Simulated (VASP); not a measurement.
# NiTe2 (Melonite) with r2SCAN + rVV10: from relaxation to properties, part 3 of 6

Aim: relax NiTe2 (Melonite) with r2SCAN + rVV10, compute its properties on that cell and hold them against experiment. The start is a cell from a database of measured crystal structures.

VASP 6.6.1, plane waves and PAW; the level of theory is named at each step.

Still holding for the runs below: The cell holds one magnetic atom, so no antiferromagnetic order fits into it. The k-mesh is coarse for a metal.

So far. Step 2 (Relaxing cell and atoms (r2SCAN + rVV10)): It ends with a largest force of 0.001 eV/Å and a pressure of 0.03 GPa. The volume lies -0.9 % from that of the database's start, which holds the thermal and zero-point expansion of its experiment. Step 3 (Single point with fields (r2SCAN + rVV10)): In this run the pressure is -0.05 GPa, small enough to go on. The relaxed cell has a = 3.858, c = 5.256 Å (conventional setting).

The database entry behind the starting cell differs from later determinations by our own check (c about 0.7 % long), so it need not match the best structure at ambient conditions.

### Step 4. Band structure (r2SCAN + rVV10)

This step: r2SCAN with rVV10, spin-polarised from a ferromagnetic start; plane waves and PAW (Ni, Te) (VASP 6.6.1).

The mesh alone shows little of the dispersion and can miss band extrema, so KPOINTS_OPT adds a path through the symmetry points after the self-consistent cycle.

Input file INCAR:

```
SYSTEM = NiTe2
PREC = Accurate
ENCUT = 400
EDIFF = 1E-06
NELM = 100
ISMEAR = 0
SIGMA = 0.05
LREAL = .FALSE.
ALGO = Normal
METAGGA = R2SCAN
LUSE_VDW = .TRUE.
IVDW_NL = 2
BPARAM = 11.95
CPARAM = 0.0093
LASPH = .TRUE.
NBANDS = 25
ISPIN = 2
MAGMOM = 0.227 0.005 0.005
LMAXMIX = 4
LORBIT = 11
LWAVE = .FALSE.
LCHARG = .FALSE.
KPAR = 2
```

Input file POSCAR:

```
NiTe2
1.0
    3.8581122831      0.0000000000      0.0000000000
   -1.9290561415      3.3412232478      0.0000000000
    0.0000000000      0.0000000000      5.2562378398
Ni Te
1 2
Direct
    0.0000000000      0.0000000000      0.0000000000
    0.3333333333      0.6666666667      0.2478303056
    0.6666666667      0.3333333333      0.7521696944
```

Input file KPOINTS:

```
Automatic mesh
0
Gamma
8 8 5
0 0 0
```

Input file KPOINTS_OPT:

```
Line mode
16
Line-mode
Reciprocal
  0.00000000   0.00000000   0.00000000 GAMMA
  0.50000000   0.00000000   0.00000000 M

  0.50000000   0.00000000   0.00000000 M
  0.33333333   0.33333333   0.00000000 K

  0.33333333   0.33333333   0.00000000 K
  0.00000000   0.00000000   0.00000000 GAMMA

  0.00000000   0.00000000   0.00000000 GAMMA
  0.00000000   0.00000000   0.50000000 A

  0.00000000   0.00000000   0.50000000 A
  0.50000000   0.00000000   0.50000000 L

  0.50000000   0.00000000   0.50000000 L
  0.33333333   0.33333333   0.50000000 H

  0.33333333   0.33333333   0.50000000 H
  0.00000000   0.00000000   0.50000000 A

  0.50000000   0.00000000   0.50000000 L
  0.50000000   0.00000000   0.00000000 M

  0.33333333   0.33333333   0.00000000 K
  0.33333333   0.33333333   0.50000000 H
```

Potentials, in the order of the species: Ni and Te (PBE family, release 64).

The run is started by

```console
$ mpirun -np 2 vasp_std
```

The log of the run:

```text
[banner, memory and clock lines left out]
running    2 mpi-ranks, on    1 nodes
 distrk:  each k-point on    1 cores,    2 groups
 distr:  one band on    1 cores,    1 groups

 POSCAR found type information on POSCAR NiTe
 POSCAR found :  2 types and       3 ions
 [... a notice as in an earlier step ...]

 [... a notice as in an earlier step ...]

 LDA part: xc-table for (None), standard interpolation
 POSCAR, INCAR and KPOINTS ok, starting setup
 FFT: planning ... GRIDC
 FFT: planning ... GRID_SOFT
 FFT: planning ... GRID
 WAVECAR not read
 entering main loop
       N       E                     dE             d eps       ncg     rms          rms(c)
Total rVV10 correction in eV:      0.5391406    29.8114347
Total rVV10 correction in eV:      0.5391406    29.8114347
DAV:   1     0.524571603671E+02    0.52457E+02   -0.72317E+03  4008   0.661E+02
DAV:   2    -0.595046513865E+02   -0.11196E+03   -0.10405E+03  4474   0.172E+02
DAV:   3    -0.669385435428E+02   -0.74339E+01   -0.73199E+01  5081   0.494E+01
DAV:   4    -0.670826112572E+02   -0.14407E+00   -0.14397E+00  4745   0.691E+00
DAV:   5    -0.670873200612E+02   -0.47088E-02   -0.47085E-02  5230   0.133E+00    0.140E+01
Total rVV10 correction in eV:      0.5214966    29.8114365
Total rVV10 correction in eV:      0.5214966    29.8114365
DAV:   6    -0.681363407767E+02   -0.10490E+01   -0.32113E+01  4759   0.842E+01    0.222E+01
Total rVV10 correction in eV:      0.5288104    29.8114371
Total rVV10 correction in eV:      0.5288104    29.8114371
DAV:   7    -0.630672170861E+02    0.50691E+01   -0.54780E+00  5071   0.476E+01    0.641E+00
Total rVV10 correction in eV:      0.5303925    29.8114368
Total rVV10 correction in eV:      0.5303925    29.8114368
DAV:   8    -0.630670957449E+02    0.12134E-03   -0.22454E+00  5179   0.221E+01    0.518E+00
Total rVV10 correction in eV:      0.5299407    29.8114366
Total rVV10 correction in eV:      0.5299407    29.8114366
DAV:   9    -0.629197459452E+02    0.14735E+00   -0.47485E-01  5183   0.899E+00    0.134E+00
Total rVV10 correction in eV:      0.5309427    29.8114367
Total rVV10 correction in eV:      0.5309427    29.8114367
DAV:  10    -0.629224078235E+02   -0.26619E-02   -0.48248E-02  6234   0.232E+00    0.712E-01
Total rVV10 correction in eV:      0.5323079    29.8114367
Total rVV10 correction in eV:      0.5323079    29.8114367
DAV:  11    -0.629256663148E+02   -0.32585E-02   -0.12667E-02  5720   0.102E+00    0.256E-01
Total rVV10 correction in eV:      0.5325877    29.8114367
Total rVV10 correction in eV:      0.5325877    29.8114367
DAV:  12    -0.629262867094E+02   -0.62039E-03   -0.16375E-03  6192   0.375E-01    0.171E-01
Total rVV10 correction in eV:      0.5326586    29.8114367
Total rVV10 correction in eV:      0.5326586    29.8114367
DAV:  13    -0.629263748715E+02   -0.88162E-04   -0.43444E-04  6214   0.176E-01    0.940E-02
Total rVV10 correction in eV:      0.5327996    29.8114367
Total rVV10 correction in eV:      0.5327996    29.8114367
DAV:  14    -0.629264059162E+02   -0.31045E-04   -0.57345E-04  4952   0.235E-01    0.331E-02
Total rVV10 correction in eV:      0.5328395    29.8114367
Total rVV10 correction in eV:      0.5328395    29.8114367
DAV:  15    -0.629264258749E+02   -0.19959E-04   -0.81578E-05  5912   0.555E-02    0.198E-02
Total rVV10 correction in eV:      0.5328280    29.8114367
Total rVV10 correction in eV:      0.5328280    29.8114367
DAV:  16    -0.629264287649E+02   -0.28900E-05   -0.50299E-06  4573   0.217E-02    0.123E-02
Total rVV10 correction in eV:      0.5328247    29.8114367
Total rVV10 correction in eV:      0.5328247    29.8114367
DAV:  17    -0.629264285501E+02    0.21483E-06   -0.68582E-07  2239   0.975E-03
Total rVV10 correction in eV:      0.5328069    29.8114367
Total rVV10 correction in eV:      0.5328069    29.8114367
Total rVV10 correction in eV:      0.5328276    29.8114367
Total rVV10 correction in eV:      0.5328276    29.8114367
   1 F= -.62926429E+02 E0= -.62925804E+02  d E =-.124850E-02  mag=     0.2588
 Start KPOINTS_OPT (optional k-point list driver)
k-point batch [1-40\144]
       N       E                     dE             ncg
DAV:   1     0.775877301465E+04   -0.11830E+05     4032
DAV:   2     0.330425887694E+04   -0.44545E+04     4460
DAV:   3     0.300148384808E+04   -0.30278E+03     5178
DAV:   4     0.299540916323E+04   -0.60747E+01     4901
DAV:   5     0.299520285895E+04   -0.20630E+00     5319
DAV:   6     0.299519191184E+04   -0.10947E-01     5677
DAV:   7     0.299519162358E+04   -0.28825E-03     5500
DAV:   8     0.299519161954E+04   -0.40412E-05     3715
DAV:   9     0.299519161926E+04   -0.28075E-06     3633
[...]
k-point batch [121-144\144]
       N       E                     dE             ncg
DAV:   1     0.123238559718E+05   -0.11388E+05     2400
DAV:   2     0.960134607031E+04   -0.27225E+04     2732
DAV:   3     0.942481640288E+04   -0.17653E+03     2957
DAV:   4     0.942128902268E+04   -0.35274E+01     3007
DAV:   5     0.942117586065E+04   -0.11316E+00     3100
DAV:   6     0.942116948095E+04   -0.63797E-02     3484
DAV:   7     0.942116930707E+04   -0.17388E-03     3179
DAV:   8     0.942116930096E+04   -0.61140E-05     2499
DAV:   9     0.942116930075E+04   -0.20391E-06     2281
```

Run time: 6.2 min. Hardware: 2 MPI ranks of Intel Xeon Platinum 8488C (Sapphire Rapids), shared host; peak memory 0.69 GiB; 12 min of CPU time.

Parts of OUTCAR (step 4):

```text
The static configuration has the point symmetry D_3d.

 Found     40 irreducible k-points:

   k-points           NKPTS =     40   k-points in BZ     NKDIM =     40   number of bands    NBANDS=     25

   NELECT =      22.0000    total number of electrons

 E-fermi :   8.0920

 spin component 1
 k-point     1 :       0.0000    0.0000    0.0000
  band No.  band energies     occupation
    ...
      4       4.0956      1.00000
      5       4.0957      1.00000
      6       5.5667      1.00000
      7       5.5667      1.00000
      8       6.0904      1.00000
      9       8.3234      0.00000
     10       8.3234      0.00000
     11       8.9005      0.00000
     12       8.9005      0.00000
     13      10.5727      0.00000
    ...

 k-point     2 :       0.1250    0.0000    0.0000
  band No.  band energies     occupation
    ...
      6       5.4397      1.00000
      7       5.5009      1.00000
      8       6.0091      1.00000
      9       6.9866      1.00000
     10       7.5277      1.00000
     11       8.5790      0.00000
     12       9.5125      0.00000
     13      10.3242      0.00000
     14      12.9889      0.00000
     15      14.0458      0.00000
    ...

 k-point     3 :       0.2500    0.0000    0.0000
  band No.  band energies     occupation
    ...
      7       5.3332      1.00000
      8       5.7214      1.00000
      9       6.1985      1.00000
     10       6.6060      1.00000
     11       7.4393      1.00000
     12       9.5149      0.00000
     13       9.9391      0.00000
     14      12.3205      0.00000
     15      15.1781      0.00000
     16      15.2211      0.00000
    ...

 k-point     4 :       0.3750    0.0000    0.0000
  band No.  band energies     occupation
    ...
      7       5.1168      1.00000
      8       5.3944      1.00000
      9       5.9518      1.00000
     10       5.9583      1.00000
     11       6.3926      1.00000
     12       8.4410      0.00000
     13      10.0702      0.00000
     14      11.7161      0.00000
     15      14.5735      0.00000
     16      14.6468      0.00000
    ...

  Total       -0.0511381     -0.0511381     -0.0370360     -0.0000000     -0.0000000     -0.0000000
  in kB       -1.2092045     -1.2092045     -0.8757476     -0.0000000     -0.0000000     -0.0000000
  external PRESSURE =      -1.0980522 kB  Pullay stress =       0.0000000 kB

 POSITION                                       TOTAL-FORCE (eV/Angst)
 -----------------------------------------------------------------------------------
      0.00000      0.00000      0.00000         0.000000      0.000000      0.000000
     -0.00000      2.22748      1.30266         0.000000      0.000000     -0.000847
      1.92906      1.11374      3.95358        -0.000000      0.000000      0.000847
 -----------------------------------------------------------------------------------
    total drift:                               -0.000000     -0.000000     -0.000000

  FREE ENERGIE OF THE ION-ELECTRON SYSTEM (eV)
  ---------------------------------------------------
  free  energy   TOTEN  =       -62.9264285501 eV

  energy  without entropy=      -62.9251800465  energy(sigma->0) =      -62.92580430

 total charge
# of ion       s       p       d       tot
------------------------------------------
    1        0.449   0.529   8.381   9.359
    2        1.405   1.905   0.063   3.374
    3        1.405   1.905   0.063   3.374
--------------------------------------------------
tot          3.260   4.339   8.508  16.107

[... 8 parts as in an earlier step ...]

[... 9 further parts left out ...]
```

Spin-orbit coupling is off here; with elements this heavy it splits and shifts levels by tenths of an eV or more.

Numbers from this step:

| Item | Value |
| --- | --- |
| bands | 25 |
| pressure | -0.1098 GPa |

Spin up. Electronic bands along the path, in eV, zero at the Fermi level; # counts the bands kept:

```csv
point,#6,#7,#8,#9,#10,#11,#12,#13
Γ,-2.00,0.23,0.23,0.81,0.81,2.48,4.01,6.03
0.47 of the way,-2.34,-1.85,-1.38,-0.49,1.56,1.81,4.35,7.09
M,-3.15,-2.38,-2.32,-2.04,-0.13,2.00,3.44,6.29
0.53 of the way,-2.64,-2.37,-2.22,-1.50,-0.36,0.54,3.92,5.28
K,-2.44,-2.18,-1.74,-1.74,-0.55,-0.55,3.39,7.75
0.53 of the way,-2.36,-1.99,-1.91,0.36,0.60,1.51,4.96,5.87
Γ,-2.00,0.23,0.23,0.81,0.81,2.48,4.01,6.03
0.53 of the way,-1.97,-0.15,-0.15,0.93,1.28,1.28,4.42,6.03
A,-1.76,-0.83,-0.34,-0.34,1.56,1.56,5.04,5.61
0.53 of the way,-2.28,-1.59,-1.11,-0.50,0.58,0.58,4.31,5.59
L,-2.36,-2.28,-2.28,-0.39,0.32,1.08,4.72,5.34
0.53 of the way,-2.51,-2.36,-2.06,-1.85,1.59,1.92,5.76,6.71
H,-2.83,-2.38,-2.10,-2.10,2.16,2.16,7.30,7.30
0.47 of the way,-2.30,-1.68,-1.62,-1.31,0.67,1.35,5.56,6.34
A,-1.76,-0.83,-0.34,-0.34,1.56,1.56,5.04,5.61
jump to L,-2.36,-2.28,-2.28,-0.39,0.32,1.08,4.72,5.34
0.47 of the way,-2.48,-2.38,-2.31,-1.39,0.95,1.03,3.69,4.75
M,-3.15,-2.38,-2.32,-2.04,-0.13,2.00,3.44,6.29
jump to K,-2.44,-2.18,-1.74,-1.74,-0.55,-0.55,3.39,7.75
0.47 of the way,-3.02,-2.38,-1.96,-1.96,0.60,0.60,4.74,7.97
H,-2.83,-2.38,-2.10,-2.10,2.16,2.16,7.30,7.30
```

Of the projections kept (Ni, Te), the largest for each band there; the rest of the weight can lie on other orbitals:

```csv
point,#6,#7,#8,#9,#10,#11,#12,#13
Γ,Ni 0.96,Te 0.85,Te 0.85,Te 0.52,Te 0.52,Te 0.99,Te 0.76,Ni 0.58
M,Te 0.82,Ni 1.00,Ni 0.99,Ni 0.87,Ni 0.66,Te 0.65,Ni 0.61,Te 0.61
K,Ni 0.99,Te 0.78,Ni 0.79,Ni 0.79,Ni 0.72,Ni 0.72,Ni 0.60,Te 0.73
Γ,Ni 0.96,Te 0.85,Te 0.85,Te 0.52,Te 0.52,Te 0.99,Te 0.76,Ni 0.58
A,Te 0.95,Ni 0.57,Te 0.89,Te 0.89,Te 0.56,Te 0.56,Te 0.61,Ni 0.52
L,Ni 0.98,Te 0.78,Ni 0.98,Te 0.87,Ni 0.51,Ni 0.52,Te 0.53,Te 0.94
```

Spin down. Electronic bands along the path, in eV, zero at the Fermi level; # counts the bands kept:

```csv
point,#6,#7,#8,#9,#10,#11,#12,#13
Γ,-1.85,0.22,0.22,1.05,1.05,2.48,4.02,6.07
0.47 of the way,-2.20,-1.71,-1.27,-0.31,1.67,1.99,4.39,7.11
M,-3.06,-2.21,-2.16,-1.78,0.16,2.21,3.51,6.32
0.53 of the way,-2.52,-2.19,-2.06,-1.36,-0.01,0.80,3.96,5.32
K,-2.29,-2.18,-1.63,-1.63,-0.15,-0.15,3.43,7.79
0.53 of the way,-2.22,-1.87,-1.76,0.40,0.86,1.68,4.99,5.90
Γ,-1.85,0.22,0.22,1.05,1.05,2.48,4.02,6.07
0.53 of the way,-1.83,-0.14,-0.14,0.93,1.50,1.50,4.43,6.05
A,-1.74,-0.76,-0.34,-0.34,1.80,1.80,5.04,5.62
0.53 of the way,-2.12,-1.34,-1.06,-0.47,0.76,0.84,4.35,5.63
L,-2.21,-2.15,-2.08,-0.41,0.59,1.31,4.77,5.38
0.53 of the way,-2.27,-2.16,-1.93,-1.66,1.73,2.11,5.81,6.73
H,-2.41,-2.22,-1.94,-1.94,2.32,2.32,7.34,7.34
0.47 of the way,-2.16,-1.53,-1.40,-1.14,0.84,1.51,5.62,6.37
A,-1.74,-0.76,-0.34,-0.34,1.80,1.80,5.04,5.62
jump to L,-2.21,-2.15,-2.08,-0.41,0.59,1.31,4.77,5.38
0.47 of the way,-2.32,-2.21,-2.15,-1.21,1.14,1.25,3.74,4.79
M,-3.06,-2.21,-2.16,-1.78,0.16,2.21,3.51,6.32
jump to K,-2.29,-2.18,-1.63,-1.63,-0.15,-0.15,3.43,7.79
0.47 of the way,-2.73,-2.23,-1.79,-1.79,0.84,0.84,4.78,8.01
H,-2.41,-2.22,-1.94,-1.94,2.32,2.32,7.34,7.34
```

Of the projections kept (Ni, Te), the largest for each band there; the rest of the weight can lie on other orbitals:

```csv
point,#6,#7,#8,#9,#10,#11,#12,#13
Γ,Ni 0.96,Te 0.84,Te 0.84,Ni 0.52,Ni 0.52,Te 0.99,Te 0.76,Ni 0.57
M,Ni 0.81,Ni 1.00,Ni 0.99,Ni 0.85,Ni 0.72,Te 0.60,Ni 0.61,Te 0.65
K,Ni 0.99,Te 0.77,Ni 0.82,Ni 0.82,Ni 0.77,Ni 0.77,Ni 0.60,Te 0.73
Γ,Ni 0.96,Te 0.84,Te 0.84,Ni 0.52,Ni 0.52,Te 0.99,Te 0.76,Ni 0.57
A,Te 0.95,Ni 0.59,Te 0.89,Te 0.89,Te 0.51,Te 0.51,Te 0.61,Ni 0.52
L,Ni 1.00,Ni 0.99,Ni 0.94,Te 0.87,Ni 0.57,Ni 0.57,Te 0.53,Te 0.94
```

There is no gap at this level.

### Rerun: a moment that belongs to the k mesh

The run discussed here is from an earlier part, so its input isn't shown above.

The ground-state single point of NiTe2 at r2SCAN with rVV10 has an 8×8×5 mesh, and keeps a small moment. On a coarse mesh a few levels that happen to lie at the Fermi level act like a peak in the density of states, and the run can gain energy by splitting them. VASP doesn't warn of that.

Below, "first run" is the ground-state single point of NiTe2 at r2SCAN with rVV10, whose input and log are not printed here. The reruns start from the same moments, on denser meshes and with a tighter EDIFF, since a dying moment fades slowly. Changes from the first run's INCAR to the rerun's:

```diff
-EDIFF = 1E-06
+EDIFF = 1E-08
-NELM = 100
+NELM = 400
-LELF = .TRUE.
+KPAR = 4
```

The rerun's KPOINTS:

```
Automatic mesh
0
Gamma
24 24 16
0 0 0
```

KPAR sets how the ranks divide the work, and VASP may round the number of bands up to suit it. Started by `mpirun -np 8 vasp_std`, the last run ends with:

```text
DAV:  22    -0.629320376986E+02    0.33888E-08   -0.22294E-08 34928   0.235E-03
Total rVV10 correction in eV:      0.5327615    29.8114367
Total rVV10 correction in eV:      0.5327615    29.8114367
Total rVV10 correction in eV:      0.5327615    29.8114367
Total rVV10 correction in eV:      0.5327615    29.8114367
Total rVV10 correction in eV:      0.5327612    29.8114367
Total rVV10 correction in eV:      0.5327612    29.8114367
Total rVV10 correction in eV:      0.5327612    29.8114367
Total rVV10 correction in eV:      0.5327612    29.8114367
   1 F= -.62932038E+02 E0= -.62931034E+02  d E =-.200818E-02  mag=     0.0000
```

The runs side by side:

| run | k mesh | moment of the cell (μB) | largest atomic moment (μB) | wall time |
| --- | --- | --- | --- | --- |
| first run | 8×8×5 | 0.259 | 0.227 | 2.4 min on 2 ranks |
| the same again | 8×8×5 | 0.259 | 0.227 | 3.4 min on 2 ranks |
| test | 12×12×8 | 0.136 | 0.119 | 13 min on 2 ranks |
| test | 16×16×10 | 0.027 | 0.024 | 15 min on 4 ranks |
| test | 20×20×12 | 0.000 | 0.000 | 41 min on 4 ranks |
| rerun | 24×24×16 | 0.000 | 0.000 | 44 min on 8 ranks |

The last three rows agree within 0.027 μB, so the tabulated values have converged to about that. The first run was on 2 MPI ranks of Intel Xeon Platinum 8488C (Sapphire Rapids), shared host. The later ones used another build of VASP 6.6.1, on AMD EPYC (Zen 3 and Zen 4) in virtual machines on shared hosts, so their times compare only roughly.

The moment of the cell goes from 0.259 to 0.000 μB and the largest atomic moment goes from 0.227 to 0.000 μB. So at this level NiTe2 has no moment. The moments, spin densities and the splitting of spin-up and spin-down bands above all come from the coarse mesh.

(Part 3 of 6 ends here.)

[Lines on the potential files, build, host, timing and source positions are cut from VASP's logs without a mark.]

[Logs are printed without paths, hosts, clocks, repeated set-up lines and the standing remarks that a program may print on its own settings, such as how far it seeks lower states.]

[Hosts, paths, dates, database ids (printed as entryN), source tags and the programs' standing remarks are cut or masked in the printed files.]

[In band tables of VASP the shares of atoms and orbitals are scaled to a sum of 1 inside the atoms' spheres.]
